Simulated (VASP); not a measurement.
# GdS (Fm-3m) in VASP: notebook, part 2 of 2

VASP 6.6.1. The steps go on from the part before.

## 3. Phonons, PBE+D3(BJ)+U, collinear spin, random start

Input file POSCAR:

```
GdS
1.0
    0.0000000000      2.7955983963      2.7955983963
    2.7955983963      0.0000000000      2.7955983963
    2.7955983963      2.7955983963      0.0000000000
Gd S
1 1
Direct
    0.0000000000      0.0000000000      0.0000000000
    0.5000000000      0.5000000000      0.5000000000
```

Input file INCAR.step1:

```
SYSTEM = GdS
  PREC = Accurate
  ENCUT = 600
  EDIFF = 1E-8
  ISMEAR = -1
  SIGMA = 0.1
  LREAL = .FALSE.
  LASPH = .TRUE.
  NELM = 100
  ALGO = Normal
  ISIF = 3
  LWAVE = .FALSE.
  LCHARG = .FALSE.
  ISPIN = 2
  MAGMOM = 3.46 0
  LORBIT = 11
  LMAXMIX = 6
  LDAU = .TRUE.
  LDAUTYPE = 2
  LDAUL = 3 -1
  LDAUU = 6 0
  LDAUJ = 1 0
  LDAUPRINT = 1
  GGA = PE
  IVDW = 12
  IBRION = 2
  NSW = 40
  EDIFFG = -0.002
```

Input file INCAR.step2:

```
SYSTEM = GdS
  PREC = Accurate
  ENCUT = 600
  EDIFF = 1E-8
  ISMEAR = -1
  SIGMA = 0.1
  LREAL = .FALSE.
  LASPH = .TRUE.
  NELM = 100
  ALGO = Normal
  ISIF = 2
  LWAVE = .FALSE.
  LCHARG = .FALSE.
  ISPIN = 2
  MAGMOM = 3.46 0
  LORBIT = 11
  LMAXMIX = 6
  LDAU = .TRUE.
  LDAUTYPE = 2
  LDAUL = 3 -1
  LDAUU = 6 0
  LDAUJ = 1 0
  LDAUPRINT = 1
  GGA = PE
  IVDW = 12
  IBRION = 6
  NFREE = 2
  POTIM = 0.015
  NSW = 1
```

Input file KPOINTS:

```
Automatic mesh
0
G
  6 6 6
  0 0 0
```

Potentials or basis: VASP PAW PBE potentials, release 64 (Gd, S).

Started as:

```
cat potpaw_PBE.64/Gd/POTCAR potpaw_PBE.64/S/POTCAR > POTCAR
cp INCAR.step1 INCAR
mpirun -np 1 vasp_std > vasp.out
cp CONTCAR POSCAR
cp INCAR.step2 INCAR
mpirun -np 1 vasp_std > vasp.out
```

OUTCAR:

```text
SYSTEM = GdS
   PREC = Accurate
   ENCUT = 600
   EDIFF = 1E-8
   ISMEAR = -1
   LREAL = .FALSE.
   LASPH = .TRUE.
   NELM = 100
   ISIF = 2
   ISPIN = 2
   LORBIT = 11
   GGA = PE
   IVDW = 12
   IBRION = 6
   NFREE = 2
   POTIM = 0.015
   NSW = 1
 IVDW          = 12
[... 1483 lines left out ...]
  y     0.00000     0.00000     0.00000     0.00000     0.00000     0.00000
  z     0.00000     0.00000     0.00000     0.00000     0.00000     0.00000

 Eigenvectors and eigenvalues of the dynamical matrix
 ----------------------------------------------------

   1 f  =    8.489299 THz    53.339841 2PiTHz  283.172548 cm-1    35.108906 meV
             X         Y         Z           dx          dy          dz
      0.000000  0.000000  0.000000     0.000000    0.000000   -0.410082
      2.766963  2.766963  2.766963     0.000000    0.000000    0.912049
[... 21 lines left out ...]
   6 f/i=    0.013720 THz     0.086205 2PiTHz    0.457651 cm-1     0.056741 meV
             X         Y         Z           dx          dy          dz
      0.000000  0.000000  0.000000     0.158789   -0.594522   -0.673173
      2.766963  2.766963  2.766963     0.071396   -0.267314   -0.302677

 ELASTIC MODULI CONTR FROM IONIC RELAXATION (kBar)
 Direction    XX          YY          ZZ          XY          YZ          ZX
 --------------------------------------------------------------------------------
 XX           0.0000      0.0000      0.0000      0.0000      0.0000      0.0000
 YY           0.0000      0.0000      0.0000      0.0000      0.0000      0.0000
 ZZ           0.0000      0.0000      0.0000      0.0000      0.0000      0.0000
 XY           0.0000      0.0000      0.0000      0.0000      0.0000      0.0000
 YZ           0.0000      0.0000      0.0000      0.0000      0.0000      0.0000
 ZX           0.0000      0.0000      0.0000      0.0000      0.0000      0.0000
 --------------------------------------------------------------------------------

 total charge

# of ion       s       p       d       f       tot
--------------------------------------------------
    1        2.019   5.617   0.618   6.975  15.229
    2        1.315   2.472   0.000   0.000   3.787
--------------------------------------------------
tot          3.333   8.089   0.618   6.975  19.016

 magnetization (x)

# of ion       s       p       d       f       tot
--------------------------------------------------
    1       -0.008  -0.088   0.076   6.882   6.863
    2       -0.005  -0.036   0.000   0.000  -0.041
--------------------------------------------------
tot         -0.013  -0.123   0.076   6.882   6.822
```

OUTCAR.step1:

```text
SYSTEM = GdS
   PREC = Accurate
   ENCUT = 600
   EDIFF = 1E-8
   ISMEAR = -1
   LREAL = .FALSE.
[... 1062 lines left out ...]

 total charge

# of ion       s       p       d       f       tot
--------------------------------------------------
    1        2.019   5.617   0.618   6.975  15.229
    2        1.315   2.472   0.000   0.000   3.787
--------------------------------------------------
tot          3.333   8.089   0.618   6.975  19.016

 magnetization (x)

# of ion       s       p       d       f       tot
--------------------------------------------------
    1       -0.008  -0.088   0.076   6.882   6.863
    2       -0.005  -0.036   0.000   0.000  -0.041
--------------------------------------------------
tot         -0.013  -0.123   0.076   6.882   6.822
```

Run time: 5.3 min. Hardware: 1 thread of Intel Xeon Platinum 8488C (Sapphire Rapids), shared host; peak memory 0.29 GiB.

What came out:

| Property | Result |
| --- | --- |
| Relaxed volume | 21.18 Å³/atom |
| Relaxed cell | a = 3.913 Å, b = 3.913 Å, c = 3.913 Å, α = 60.00°, β = 60.00°, γ = 60.00° |
| Space group after relaxing (to 0.05 Å) | Fm-3m (No. 225) |
| Net moment | 7.07 μB per cell |
| Site moments | Gd +6.86; S -0.04 μB |
| Valence electrons inside the program's atomic spheres | Gd 15.23; S 3.79 |
| Highest phonon frequency at Γ, LO-TO splitting left out | 283 cm⁻¹ |
| Dispersion energy per atom | -0.473 eV |

The path:
```tsv
step	energy change (eV)	largest force (eV/Å)	pressure (GPa)	volume (Å³)
1	0.0000	0.0000	-2.87	43.70
2	-0.0031	0.0000	2.76	41.27
3	-0.0123	0.0000	-0.01	42.37
```

Final structure:
```
Gd S
1.0
     0.00000    2.76696    2.76696
     2.76696    0.00000    2.76696
     2.76696    2.76696    0.00000
Gd S
1 1
Direct
  0.00000 0.00000 0.00000
  0.50000 0.50000 0.50000
```

Phonon frequencies in cm⁻¹ (negative: imaginary):
| q point | frequencies |
| --- | --- |
| (0.000, 0.000, 0.000) | 0 0 0 283 283 283 |

Eigenvalues of the final occupation matrices:
```
    site  spin  trace                         eigenvalues
site 1 f     1   6.93  0.99 0.99 0.99 0.99 0.99 0.99 0.99
site 1 f     2   0.05  0.00 0.00 0.00 0.00 0.01 0.01 0.01
```

Caveat: spin-orbit coupling is left out, which moves the levels of the heavy elements; a cell with one magnetic atom can't hold antiferromagnetic order, which such compounds often take. The state reached can hang on the start; a lower one may exist.

Refining the calculation:

The output of the VASP run above holds a warning:

```
Your highest band is occupied at some k-points! Unless you are
performing a calculation for an insulator or semiconductor, without
unoccupied bands, you have included TOO FEW BANDS!! Please increase
the parameter NBANDS in file INCAR to ensure that the highest band
is unoccupied at all k-points. It is always recommended to include
a few unoccupied bands to accelerate the convergence of
molecular-dynamics runs (even for insulators or semiconductors),
since the presence of unoccupied bands improves wavefunction
prediction and helps to suppress 'band-crossings'.
```

With 18 bands the highest one wasn't always empty. A run without an empty band can't tell whether further states should be occupied, and if they should, its results are off.

So the calculation was run again with this line in the INCAR, and nothing else changed:

```
NBANDS = 26
```

The warning no longer appears.

|  | first run | second run |
| --- | --- | --- |
| size of the cell's net moment (μB) | 7.07 | 7.07 |

Here the values hardly move, which could only be known by checking.

Both runs used VASP 6.6.1, the later one in a build with local bug fixes. The second took 10 min on one core of an Intel Xeon Platinum 8375C, on a shared host.
